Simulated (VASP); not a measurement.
# Band-edge properties of Cu2O (Pn-3m)

Aim: the gap of Cu2O, the masses at its band edges and their response to strain. The start is a cell from a database of measured crystal structures.

Program: VASP 6.6.1. Level of theory: PBEsol; plane waves and PAW (Cu, O), in the first sound run; inputs show where later runs differ. Results are calculated unless marked as measured.

**Measured values to reproduce.**

For Cu2O, cuprite (literature value for bulk), “Importance of surface oxygen vacancies for ultrafast hot carrier relaxation and transport in Cu2O” (2021, arxiv:2103.03167) quotes earlier work: band gap (direct band gap, experimental column) 2.17 eV.

Report form: the programs' logs are mostly left out.

The database entry behind the starting cell differs from later determinations by our own check (0.1 to 0.3 % short, probably kX units), so it need not match the best structure at ambient conditions.

## Step 1: The starting structure

The structure is cubic, space group Pn-3m (No. 224). Conventional cell: a = 4.260 Å, b = 4.260 Å, c = 4.260 Å, α = 90.00°, β = 90.00°, γ = 90.00°. Nearest to Cu lie 2 O at 1.84 Å. Nearest to O lie 4 Cu at 1.84 Å. Farther neighbours and most contacts between anions are not listed.

## Step 2: Relaxation of the atoms

The cell is kept as given; the atoms are relaxed first, so that no residual force shifts the band edges.

The input, INCAR:

```
SYSTEM = Cu2O
PREC = Accurate
ENCUT = 520
EDIFF = 1E-06
NELM = 100
ISMEAR = 0
SIGMA = 0.02
LREAL = .FALSE.
ALGO = Normal
GGA = PS
NBANDS = 34
LORBIT = 11
LWAVE = .FALSE.
LCHARG = .FALSE.
KPAR = 4
IBRION = 2
NSW = 40
ISIF = 2
EDIFFG = -0.005
```

The input, POSCAR:

```
Cu2O
1.0
    4.2600000000      0.0000000000      0.0000000000
    0.0000000000      4.2600000000      0.0000000000
    0.0000000000      0.0000000000      4.2600000000
Cu O
4 2
Direct
    0.2500000000      0.2500000000      0.2500000000
    0.2500000000      0.7500000000      0.7500000000
    0.7500000000      0.7500000000      0.2500000000
    0.7500000000      0.2500000000      0.7500000000
    0.0000000000      0.0000000000      0.0000000000
    0.5000000000      0.5000000000      0.5000000000
```

The input, KPOINTS:

```
Automatic mesh
0
Gamma
6 6 6
0 0 0
```

The projector-augmented-wave data sets are Cu and O (PBE family, release 64).

Started as:

```bash
$ mpirun -np 4 vasp_std
```

Wall time 8.8 s (4 MPI ranks of AMD EPYC 9R45, shared host); peak memory 0.68 GiB; 33 s of CPU time.

The gap is read at the computed k points alone, so it is an upper bound if they miss the band edges. The PAW data sets were made with PBE, which is usual practice but a small mismatch for other functionals. The run keeps the 48 symmetry operations of its start, so it cannot find a distortion of lower symmetry.

The forces vanish from the start, and no atom moves.

Numbers from this step:

```yaml
scf_cycles: 15
electrons: 56
bands: 34
irreducible_k_points: 20
symmetry_operations: 48
free_energy_toten: -29.93 eV
fermi_energy: 4.692 eV
pressure: -2.424 GPa
metallic: no
valence_top_at_k: 0, 0, 0
conduction_bottom_at_k: 0, 0, 0
least_direct_gap_at_k: 0, 0, 0
gap_on_the_k_mesh: 0.4911 eV
least_direct_gap_on_the_k_mesh: 0.4911 eV
```

## Step 3: Bands on a dense mesh

A dense even mesh and a path are solved together, since either alone can miss a band edge.

Changes to INCAR since step 2:

```diff
@@ -10,3 +10,3 @@
 GGA = PS
-NBANDS = 34
+NBANDS = 44
 LORBIT = 11
@@ -15,5 +15,2 @@
 KPAR = 4
-IBRION = 2
-NSW = 40
 ISIF = 2
-EDIFFG = -0.005
```

POSCAR is that of step 2.

The input, KPOINTS:

```
Automatic mesh
0
Gamma
10 10 10
0 0 0
```

The input, KPOINTS_OPT:

```
Line mode
24
Line-mode
Reciprocal
  0.00000000   0.00000000   0.00000000 GAMMA
  0.00000000   0.50000000   0.00000000 X

  0.00000000   0.50000000   0.00000000 X
  0.50000000   0.50000000   0.00000000 M

  0.50000000   0.50000000   0.00000000 M
  0.00000000   0.00000000   0.00000000 GAMMA

  0.00000000   0.00000000   0.00000000 GAMMA
  0.50000000   0.50000000   0.50000000 R

  0.50000000   0.50000000   0.50000000 R
  0.00000000   0.50000000   0.00000000 X

  0.50000000   0.50000000   0.00000000 M
  0.50000000   0.50000000   0.50000000 R
```

Started as:

```bash
$ mpirun -np 4 vasp_std
```

The job ended after 62 s (4 MPI ranks; peak memory 1.4 GiB).

Numbers from this step:

```
SCF cycles                        : 14
bands                             : 44
irreducible k-points              : 56
Fermi energy                      : 4.753 eV
pressure                          : -2.330 GPa
least gap on mesh and path        : 0.4907 eV
least direct gap on mesh and path : 0.4910 eV
```

The electronic bands at the labelled points (eV, zero at the valence-band top; v1 is the highest filled band, c1 the lowest empty one):

```tsv
point	v4	v3	v2	v1	c1	c2	c3	c4
Γ	-1.57	0.00	0.00	0.00	0.49	1.18	1.18	7.90
0.48 of the way	-1.56	-1.31	-0.14	-0.14	0.98	2.03	2.52	7.07
X	-1.19	-1.19	-0.40	-0.40	2.23	2.23	4.18	4.18
0.52 of the way	-1.24	-1.24	-0.55	-0.55	2.18	2.18	3.86	3.86
M	-1.20	-1.20	-0.66	-0.66	1.86	1.86	3.82	3.82
0.52 of the way	-1.51	-1.22	-0.56	-0.26	1.37	2.48	3.06	5.51
Γ	-1.57	0.00	0.00	0.00	0.49	1.18	1.18	7.90
0.52 of the way	-1.46	-0.86	-0.86	-0.52	1.91	3.14	3.14	4.45
R	-1.02	-0.57	-0.57	-0.57	2.40	2.40	2.40	4.85
0.52 of the way	-1.30	-1.10	-0.69	-0.57	2.28	2.82	3.09	4.43
X	-1.19	-1.19	-0.40	-0.40	2.23	2.23	4.18	4.18
jump to M	-1.20	-1.20	-0.66	-0.66	1.86	1.86	3.82	3.82
0.48 of the way	-0.97	-0.97	-0.87	-0.60	1.70	3.31	3.31	3.36
R	-1.02	-0.57	-0.57	-0.57	2.40	2.40	2.40	4.85
```

Of the projections kept (Cu, O), the largest for each band there; the rest of the weight can lie on other orbitals:

```tsv
point	v4	v3	v2	v1	c1	c2	c3	c4
Γ	Cu 1.00	Cu 0.86	Cu 0.86	Cu 0.86	Cu 0.87	Cu 1.00	Cu 1.00	Cu 0.63
X	Cu 0.84	Cu 0.84	Cu 0.87	Cu 0.87	Cu 0.64	Cu 0.64	Cu 1.00	Cu 1.00
M	Cu 0.84	Cu 0.84	Cu 0.87	Cu 0.87	Cu 0.88	Cu 0.88	Cu 0.51	Cu 0.51
Γ	Cu 1.00	Cu 0.86	Cu 0.86	Cu 0.86	Cu 0.87	Cu 1.00	Cu 1.00	Cu 0.63
R	Cu 0.97	Cu 0.92	Cu 0.92	Cu 0.92	Cu 0.54	Cu 0.54	Cu 0.54	Cu 0.63
X	Cu 0.84	Cu 0.84	Cu 0.87	Cu 0.87	Cu 0.64	Cu 0.64	Cu 1.00	Cu 1.00
```

At this level the gap is 0.49 eV. At -2.3 GPa the cell is away from the equilibrium volume of this level: left free, it would shrink.

## Step 4: Effective masses

Masses follow from the curvature at each edge; two step lengths test the parabola and the numerical noise.

The input, INCAR:

```
SYSTEM = Cu2O
PREC = Accurate
ENCUT = 520
EDIFF = 1E-08
NELM = 100
ISMEAR = 0
SIGMA = 0.02
LREAL = .FALSE.
ALGO = Normal
GGA = PS
NBANDS = 34
LORBIT = 11
LWAVE = .FALSE.
LCHARG = .FALSE.
KPAR = 4
```

POSCAR is that of step 3.

The input, KPOINTS:

```
Automatic mesh
0
Gamma
6 6 6
0 0 0
```

The input, KPOINTS_OPT:

```
points round the band edges
26
Reciprocal
  0.0000000000   0.0000000000   0.0000000000 1
  0.0000000000   0.0000000000   0.0000000000 1
 -0.0054240005   0.0000000000   0.0000000000 1
  0.0054240005   0.0000000000   0.0000000000 1
  0.0000000000  -0.0054240005   0.0000000000 1
  0.0000000000   0.0054240005   0.0000000000 1
  0.0000000000   0.0000000000  -0.0054240005 1
  0.0000000000   0.0000000000   0.0054240005 1
 -0.0203400017   0.0000000000   0.0000000000 1
  0.0203400017   0.0000000000   0.0000000000 1
  0.0000000000  -0.0203400017   0.0000000000 1
  0.0000000000   0.0203400017   0.0000000000 1
  0.0000000000   0.0000000000  -0.0203400017 1
  0.0000000000   0.0000000000   0.0203400017 1
 -0.0054240005   0.0000000000   0.0000000000 1
  0.0054240005   0.0000000000   0.0000000000 1
  0.0000000000  -0.0054240005   0.0000000000 1
  0.0000000000   0.0054240005   0.0000000000 1
  0.0000000000   0.0000000000  -0.0054240005 1
  0.0000000000   0.0000000000   0.0054240005 1
 -0.0203400017   0.0000000000   0.0000000000 1
  0.0203400017   0.0000000000   0.0000000000 1
  0.0000000000  -0.0203400017   0.0000000000 1
  0.0000000000   0.0203400017   0.0000000000 1
  0.0000000000   0.0000000000  -0.0203400017 1
  0.0000000000   0.0000000000   0.0203400017 1
```

Started as:

```bash
$ mpirun -np 4 vasp_std
```

The job ended after 17 s (4 MPI ranks; peak memory 0.79 GiB; 64 s of CPU time).

This step gave:

```yaml
scf_cycles: 17
bands: 34
irreducible_k_points: 20
fermi_energy: 4.692 eV
pressure: -2.389 GPa
```

Central differences; holes have negative curvature. Effective masses along the Cartesian axes:

```tsv
edge	band from the gap	direction	step (Å⁻¹)	mass (electron masses)
VBM	-1	x	0.008	-3.282
VBM	-2	x	0.008	-3.282
VBM	-3	x	0.008	-0.1332
VBM	-1	y	0.008	-3.282
VBM	-2	y	0.008	-3.282
VBM	-3	y	0.008	-0.1332
VBM	-1	z	0.008	-3.282
VBM	-2	z	0.008	-3.282
VBM	-3	z	0.008	-0.1332
VBM	-1	x	0.03	-3.283
VBM	-2	x	0.03	-3.283
VBM	-3	x	0.03	-0.1362
VBM	-1	y	0.03	-3.283
VBM	-2	y	0.03	-3.283
VBM	-3	y	0.03	-0.1362
VBM	-1	z	0.03	-3.283
VBM	-2	z	0.03	-3.283
VBM	-3	z	0.03	-0.1362
CBM	1	x	0.008	0.9309
CBM	1	y	0.008	0.9309
CBM	1	z	0.008	0.9309
CBM	1	x	0.03	0.93
CBM	1	y	0.03	0.93
CBM	1	z	0.03	0.93
```

The run ends at a pressure of -2.39 GPa.

## Step 5: Dielectric tensor, Born charges and zone-centre modes

Perturbation theory gives the screening, the Born charges and the zone-centre modes; it wants a tight threshold.

Changes to INCAR since step 4:

```diff
@@ -15 +15,3 @@
 KPAR = 4
+IBRION = 8
+LEPSILON = .TRUE.
```

POSCAR is that of step 4.

KPOINTS is that of step 4.

Started as:

```bash
$ mpirun -np 4 vasp_std
```

Wall time 3.1 min (4 MPI ranks); peak memory 1.9 GiB.

Energies printed during the response cycles are not total energies of the cell. With a direct gap this small, the dielectric response converges slowly with the mesh, so tensor and charges are uncertain; a mesh that holds the point of the least gap tends to give too large a tensor.

This step gave:

| Item | Value |
| --- | --- |
| pressure of the cell | -2.389 GPa |
| largest force of the cell | 0 eV/Å |
| gap on the k-mesh | 0.4910 eV |
| least direct gap on the k-mesh | 0.4910 eV |

Electronic dielectric tensor with local fields:

```
9.97 0.00 0.00
0.00 9.97 0.00
0.00 0.00 9.97
```

Ionic part of the static dielectric tensor:

```
0.9643 0.0000 0.0000
0.0000 0.9643 0.0000
0.0000 0.0000 0.9643
```

Born effective charge (e), principal values of the symmetric part by kind of site:

```tsv
atom	atoms with these values	low	middle	high	mean
Cu1	4	0.45	0.45	1.66	0.86
O5	2	-1.71	-1.71	-1.71	-1.71
```

In full for O5:

```
-1.71  0.00  0.00
 0.00 -1.71  0.00
 0.00  0.00 -1.71
```

Lines of the infrared spectrum (strongest = 100):

```tsv
position (cm⁻¹)	lines merged	squared mode dipole, relative
71	3	0.0
83	2	0.0
148	3	2.4
351	1	0.0
516	3	0.0
634	3	100
```

Transverse limit, no LO-TO splitting. Modes at Γ, with each element's share of the kinetic energy:

```tsv
mode	frequency (cm⁻¹)	symmetry	IR	Cu %	O %
1	-0.6	acoustic	4.0e-7	89	11
2	-0.6	acoustic	4.0e-7	89	11
3	-0.6	acoustic	4.0e-7	89	11
4	71.3	T2u	3.0e-35	100	0
5	71.3	T2u	1.2e-34	100	0
6	71.3	T2u	9.7e-35	100	0
7	82.7	Eu	0	100	0
8	82.7	Eu	0	100	0
9	148.0	T1u	0.010	88	12
10	148.0	T1u	0.010	88	12
11	148.0	T1u	0.010	88	12
12	350.8	A2u	0	100	0
13	516.5	T2g	0	0	100
14	516.5	T2g	0	0	100
15	516.5	T2g	0	0	100
16	634.1	T1u	0.42	23	77
17	634.1	T1u	0.42	23	77
18	634.1	T1u	0.42	23	77
```

Displacements in mode 5 (71.3 cm⁻¹), the largest set to 1:
```
Cu1  1.00 -0.03 -0.97
Cu2 -1.00 -0.93 -0.07
Cu3  0.04  0.93  0.97
Cu4 -0.04  0.03  0.07
O5   0.00  0.00  0.00
O6   0.00  0.00  0.00
```

Displacements in mode 17 (634.1 cm⁻¹), the largest set to 1:
```
Cu1 -0.10 -0.10 -0.13
Cu2  0.10 -0.10 -0.13
Cu3  0.10  0.10 -0.13
Cu4 -0.10  0.10 -0.13
O5   0.00  0.00  1.00
O6   0.00  0.00  1.00
```

## Step 6: Bands on the mesh of the strain series

The unstrained gap is taken on the mesh of the strained cells, so that mesh errors cancel.

The input, INCAR:

```
SYSTEM = Cu2O
PREC = Accurate
ENCUT = 520
EDIFF = 1E-06
NELM = 100
ISMEAR = 0
SIGMA = 0.02
LREAL = .FALSE.
ALGO = Normal
GGA = PS
NBANDS = 44
LORBIT = 11
LWAVE = .FALSE.
LCHARG = .FALSE.
KPAR = 4
ISIF = 2
```

POSCAR is that of step 5.

KPOINTS is that of step 5.

The input, KPOINTS_OPT:

```
Line mode
16
Line-mode
Reciprocal
  0.00000000   0.00000000   0.00000000 GAMMA
  0.00000000   0.50000000   0.00000000 X

  0.00000000   0.50000000   0.00000000 X
  0.50000000   0.50000000   0.00000000 M

  0.50000000   0.50000000   0.00000000 M
  0.00000000   0.00000000   0.00000000 GAMMA

  0.00000000   0.00000000   0.00000000 GAMMA
  0.50000000   0.50000000   0.50000000 R

  0.50000000   0.50000000   0.50000000 R
  0.00000000   0.50000000   0.00000000 X

  0.50000000   0.50000000   0.00000000 M
  0.50000000   0.50000000   0.50000000 R
```

Started as:

```bash
$ mpirun -np 4 vasp_std
```

Elapsed: 31 s, on 4 MPI ranks; peak memory 0.87 GiB.

Numbers from this step:

* SCF cycles: 14
* bands: 44
* Fermi energy: 4.771 eV
* pressure: -2.304 GPa

The electronic bands at the labelled points (eV, zero at the valence-band top; v1 is the highest filled band, c1 the lowest empty one):

```tsv
point	v4	v3	v2	v1	c1	c2	c3	c4
Γ	-1.57	0.00	0.00	0.00	0.49	1.18	1.18	7.89
0.47 of the way	-1.57	-1.28	-0.13	-0.13	0.96	1.99	2.49	7.14
X	-1.19	-1.19	-0.40	-0.40	2.23	2.23	4.18	4.18
0.53 of the way	-1.24	-1.24	-0.56	-0.56	2.17	2.17	3.85	3.85
M	-1.20	-1.20	-0.66	-0.66	1.86	1.86	3.82	3.82
0.53 of the way	-1.52	-1.21	-0.55	-0.25	1.33	2.46	3.02	5.60
Γ	-1.57	0.00	0.00	0.00	0.49	1.18	1.18	7.89
0.53 of the way	-1.44	-0.85	-0.85	-0.54	1.95	3.15	3.15	4.39
R	-1.02	-0.57	-0.57	-0.57	2.40	2.40	2.40	4.85
0.53 of the way	-1.32	-1.11	-0.68	-0.57	2.28	2.79	3.12	4.42
X	-1.19	-1.19	-0.40	-0.40	2.23	2.23	4.18	4.18
jump to M	-1.20	-1.20	-0.66	-0.66	1.86	1.86	3.82	3.82
0.47 of the way	-0.98	-0.98	-0.86	-0.60	1.68	3.31	3.33	3.33
R	-1.02	-0.57	-0.57	-0.57	2.40	2.40	2.40	4.85
```

Of the projections kept (Cu, O), the largest for each band there; the rest of the weight can lie on other orbitals:

(Unchanged from step 3.)

The value for the least gap on mesh and path stays at 0.491 eV, as in step 3 (changed since: k-mesh 6×6×6 and points per path segment 16).

## Step 7: Strained cell, atoms relaxed, strain hydrostatic -0.5 %

Strain can move atoms inside the cell where symmetry leaves them free, so a relaxation comes before the gap is read.

Changes to INCAR since step 6:

```diff
@@ -10,3 +10,3 @@
 GGA = PS
-NBANDS = 44
+NBANDS = 34
 LORBIT = 11
@@ -15,2 +15,5 @@
 KPAR = 4
+IBRION = 2
+NSW = 30
 ISIF = 2
+EDIFFG = -0.003
```

Changes to POSCAR since step 6:

```diff
@@ -2,5 +2,5 @@
 1.0
-    4.2600000000      0.0000000000      0.0000000000
-    0.0000000000      4.2600000000      0.0000000000
-    0.0000000000      0.0000000000      4.2600000000
+    4.2387000000      0.0000000000      0.0000000000
+    0.0000000000      4.2387000000      0.0000000000
+    0.0000000000      0.0000000000      4.2387000000
 Cu O
```

KPOINTS is that of step 6.

Started as:

```bash
$ mpirun -np 4 vasp_std
```

Elapsed: 8 s, on 4 MPI ranks; peak memory 0.69 GiB.

The forces vanish from the start, and no atom moves.

Numbers from this step:

* SCF cycles: 15
* bands: 34
* free energy (TOTEN): -29.94 eV
* Fermi energy: 4.892 eV
* pressure: -0.5728 GPa
* gap on the k-mesh: 0.5259 eV
* least direct gap on the k-mesh: 0.5259 eV

## Step 8: Bands of the strained cell, strain hydrostatic -0.5 %

The gap is read at the strained, relaxed geometry.

Changes to INCAR since step 7:

```diff
@@ -10,3 +10,3 @@
 GGA = PS
-NBANDS = 34
+NBANDS = 44
 LORBIT = 11
@@ -15,5 +15,2 @@
 KPAR = 4
-IBRION = 2
-NSW = 30
 ISIF = 2
-EDIFFG = -0.003
```

POSCAR is that of step 7.

KPOINTS is that of step 7.

KPOINTS_OPT is that of step 6.

Started as:

```bash
$ mpirun -np 4 vasp_std
```

Elapsed: 33 s, on 4 MPI ranks; peak memory 0.87 GiB.

This step gave:

* SCF cycles: 14
* bands: 44
* Fermi energy: 4.947 eV
* pressure: -0.4519 GPa
* least gap on mesh and path: 0.5255 eV
* least direct gap on mesh and path: 0.5259 eV

Electronic bands along the path, in eV, zero at the valence-band top; v1 is the highest filled band, c1 the lowest empty one:

```tsv
point	v4	v3	v2	v1	c1	c2	c3	c4
Γ	-1.61	0.00	0.00	0.00	0.53	1.12	1.12	7.99
0.47 of the way	-1.61	-1.32	-0.14	-0.14	0.99	1.95	2.49	7.17
X	-1.22	-1.22	-0.41	-0.41	2.26	2.26	4.17	4.17
0.47 of the way	-1.27	-1.27	-0.54	-0.54	2.24	2.24	3.89	3.89
M	-1.23	-1.23	-0.68	-0.68	1.87	1.87	3.85	3.85
0.53 of the way	-1.55	-1.24	-0.57	-0.26	1.37	2.45	3.03	5.62
Γ	-1.61	0.00	0.00	0.00	0.53	1.12	1.12	7.99
0.47 of the way	-1.56	-0.89	-0.89	-0.43	1.73	3.07	3.07	4.80
R	-1.03	-0.58	-0.58	-0.58	2.38	2.38	2.38	4.90
0.47 of the way	-1.25	-1.09	-0.76	-0.59	2.30	2.94	2.97	4.48
X	-1.22	-1.22	-0.41	-0.41	2.26	2.26	4.17	4.17
jump to M	-1.23	-1.23	-0.68	-0.68	1.87	1.87	3.85	3.85
0.47 of the way	-1.01	-1.01	-0.88	-0.61	1.67	3.34	3.34	3.34
R	-1.03	-0.58	-0.58	-0.58	2.38	2.38	2.38	4.90
```

Of the projections kept (Cu, O), the largest for each band there; the rest of the weight can lie on other orbitals:

```tsv
point	v4	v3	v2	v1	c1	c2	c3	c4
Γ	Cu 1.00	Cu 0.86	Cu 0.86	Cu 0.86	Cu 0.87	Cu 1.00	Cu 1.00	Cu 0.63
X	Cu 0.84	Cu 0.84	Cu 0.87	Cu 0.87	Cu 0.64	Cu 0.64	Cu 1.00	Cu 1.00
M	Cu 0.84	Cu 0.84	Cu 0.87	Cu 0.87	Cu 0.88	Cu 0.88	Cu 0.51	Cu 0.51
Γ	Cu 1.00	Cu 0.86	Cu 0.86	Cu 0.86	Cu 0.87	Cu 1.00	Cu 1.00	Cu 0.63
R	Cu 0.97	Cu 0.92	Cu 0.92	Cu 0.92	Cu 0.54	Cu 0.54	Cu 0.55	Cu 0.63
X	Cu 0.84	Cu 0.84	Cu 0.87	Cu 0.87	Cu 0.64	Cu 0.64	Cu 1.00	Cu 1.00
```

For the least gap on mesh and path, step 6 gave 0.491 eV; this run, with strain hydrostatic -0.5 %, gives 0.525 eV.

## Step 9: Strained cell, atoms relaxed, strain hydrostatic 0.5 %

Changes to INCAR since step 8:

```diff
@@ -10,3 +10,3 @@
 GGA = PS
-NBANDS = 44
+NBANDS = 34
 LORBIT = 11
@@ -15,2 +15,5 @@
 KPAR = 4
+IBRION = 2
+NSW = 30
 ISIF = 2
+EDIFFG = -0.003
```

Changes to POSCAR since step 8:

```diff
@@ -2,5 +2,5 @@
 1.0
-    4.2387000000      0.0000000000      0.0000000000
-    0.0000000000      4.2387000000      0.0000000000
-    0.0000000000      0.0000000000      4.2387000000
+    4.2813000000      0.0000000000      0.0000000000
+    0.0000000000      4.2813000000      0.0000000000
+    0.0000000000      0.0000000000      4.2813000000
 Cu O
```

KPOINTS is that of step 8.

Started as:

```bash
$ mpirun -np 4 vasp_std
```

It took 8.6 s on 4 MPI ranks; peak memory 0.7 GiB.

The forces vanish from the start, and no atom moves.

## Step 10: Bands of the strained cell, strain hydrostatic 0.5 %

Changes to INCAR since step 9:

```diff
@@ -10,3 +10,3 @@
 GGA = PS
-NBANDS = 34
+NBANDS = 44
 LORBIT = 11
@@ -15,5 +15,2 @@
 KPAR = 4
-IBRION = 2
-NSW = 30
 ISIF = 2
-EDIFFG = -0.003
```

POSCAR is that of step 9.

KPOINTS is that of step 9.

KPOINTS_OPT is that of step 8.

Started as:

```bash
$ mpirun -np 4 vasp_std
```

Run time: 32 s. Hardware: 4 MPI ranks; peak memory 0.88 GiB; 2.1 min of CPU time.

The electronic bands at the labelled points (eV, zero at the valence-band top; v1 is the highest filled band, c1 the lowest empty one):

```tsv
point	v4	v3	v2	v1	c1	c2	c3	c4
Γ	-1.53	0.00	0.00	0.00	0.46	1.23	1.23	7.81
0.47 of the way	-1.53	-1.24	-0.13	-0.13	0.92	2.03	2.49	7.12
X	-1.16	-1.16	-0.39	-0.39	2.19	2.19	4.19	4.19
0.53 of the way	-1.21	-1.21	-0.55	-0.55	2.15	2.15	3.84	3.84
M	-1.18	-1.18	-0.65	-0.65	1.85	1.85	3.79	3.79
0.47 of the way	-1.41	-1.25	-0.58	-0.31	1.49	2.52	3.22	5.09
Γ	-1.53	0.00	0.00	0.00	0.46	1.23	1.23	7.81
0.47 of the way	-1.50	-0.84	-0.84	-0.41	1.66	3.06	3.06	4.72
R	-1.01	-0.56	-0.56	-0.56	2.42	2.42	2.42	4.80
0.53 of the way	-1.29	-1.08	-0.67	-0.55	2.25	2.76	3.13	4.39
X	-1.16	-1.16	-0.39	-0.39	2.19	2.19	4.19	4.19
jump to M	-1.18	-1.18	-0.65	-0.65	1.85	1.85	3.79	3.79
0.47 of the way	-0.96	-0.96	-0.85	-0.59	1.69	3.28	3.33	3.33
R	-1.01	-0.56	-0.56	-0.56	2.42	2.42	2.42	4.80
```

Of the projections kept (Cu, O), the largest for each band there; the rest of the weight can lie on other orbitals:

(Unchanged from step 3.)

Between step 6 and this run (strain hydrostatic 0.5 %) the value for the least gap on mesh and path moves from 0.491 eV to 0.457 eV.

## Step 11: Strained cell, atoms relaxed, strain along x -0.5 %

Changes to INCAR since step 10:

```diff
@@ -10,3 +10,3 @@
 GGA = PS
-NBANDS = 44
+NBANDS = 34
 LORBIT = 11
@@ -15,2 +15,5 @@
 KPAR = 4
+IBRION = 2
+NSW = 30
 ISIF = 2
+EDIFFG = -0.003
```

Changes to POSCAR since step 10:

```diff
@@ -2,5 +2,5 @@
 1.0
-    4.2813000000      0.0000000000      0.0000000000
-    0.0000000000      4.2813000000      0.0000000000
-    0.0000000000      0.0000000000      4.2813000000
+    4.2387000000      0.0000000000      0.0000000000
+    0.0000000000      4.2600000000      0.0000000000
+    0.0000000000      0.0000000000      4.2600000000
 Cu O
```

KPOINTS is that of step 10.

Started as:

```bash
$ mpirun -np 4 vasp_std
```

It took 15 s on 4 MPI ranks; peak memory 0.81 GiB.

The run keeps the 16 symmetry operations of its start, so it cannot find a distortion of lower symmetry.

The forces vanish from the start, and no atom moves.

## Going back: LASPH was left off and too coarse a k mesh for the dielectric tensor

The input of the phonon run in step 5 doesn't set LASPH, which is off by default. Inside the PAW spheres, exchange and correlation then miss part of what the density's non-spherical shape contributes. That usually matters most for d and f shells, such as those of Cu, and VASP doesn't warn of it.

The dielectric tensor of the same run comes from a 6×6×6 mesh. It converges far more slowly with the k mesh than the energy does, because the transitions with the least energy weigh most and often lie in a small part of the zone. VASP doesn't warn of that, so only denser meshes can show it.

The rerun turns LASPH on and has a denser mesh (without the modes, to save time). Changes to INCAR:

```diff
-IBRION = 8
+LASPH = .TRUE.
```

KPOINTS:

```
Automatic mesh
0
Gamma
18 18 18
0 0 0
```

VASP rounds the bands to 36 for these ranks. Before and after:

| run | LASPH | k mesh | ε∞ xx | Born charge xx of the first O (e) | wall time |
| --- | --- | --- | --- | --- | --- |
| first run | off | 6×6×6 | 9.969 | -1.711 | 3.1 min |
| the same again | off | 6×6×6 | 9.969 | -1.711 | 87 s |
| test | on | 9×9×9 | 9.402 | -1.661 | 1.8 min |
| test | on | 12×12×12 | 9.286 | -1.652 | 3.6 min |
| rerun | on | 18×18×18 | 9.247 | -1.650 | 8.7 min |

The last two rows agree within 0.039 in ε∞ and 0.003 e, so these results are converged in these settings to about that. The first run was on 4 MPI ranks of AMD EPYC 9R45 (Zen 5), shared host. The new runs used another build of VASP 6.6.1, on 16 MPI ranks of AMD EPYC (Zen 4) in a virtual machine, shared host.

ε∞ xx goes from 9.969 to 9.247 (-7.2 %) and the Born charge xx of the first O goes from -1.711 to -1.650 e (-3.6 %). These values supersede the first ones. Other numbers and conclusions above still rest on the first settings, and may be off too.

(Continued in part 2 of 2.)

[Lines on the potential files, build, host, timing and source positions are cut from VASP's logs without a mark.]

[Logs are printed without paths, hosts, clocks, repeated set-up lines and the standing remarks that a program may print on its own settings, such as how far it seeks lower states.]

[Hosts, paths, dates, database ids (printed as entryN), source tags and the programs' standing remarks are cut or masked in the printed files.]

[In band tables of VASP the shares of atoms and orbitals are scaled to a sum of 1 inside the atoms' spheres.]

[Gaps and slopes under strain along one axis are those of the sampled path and mesh points; where strain splits equal valleys, another of them can be the edge.]
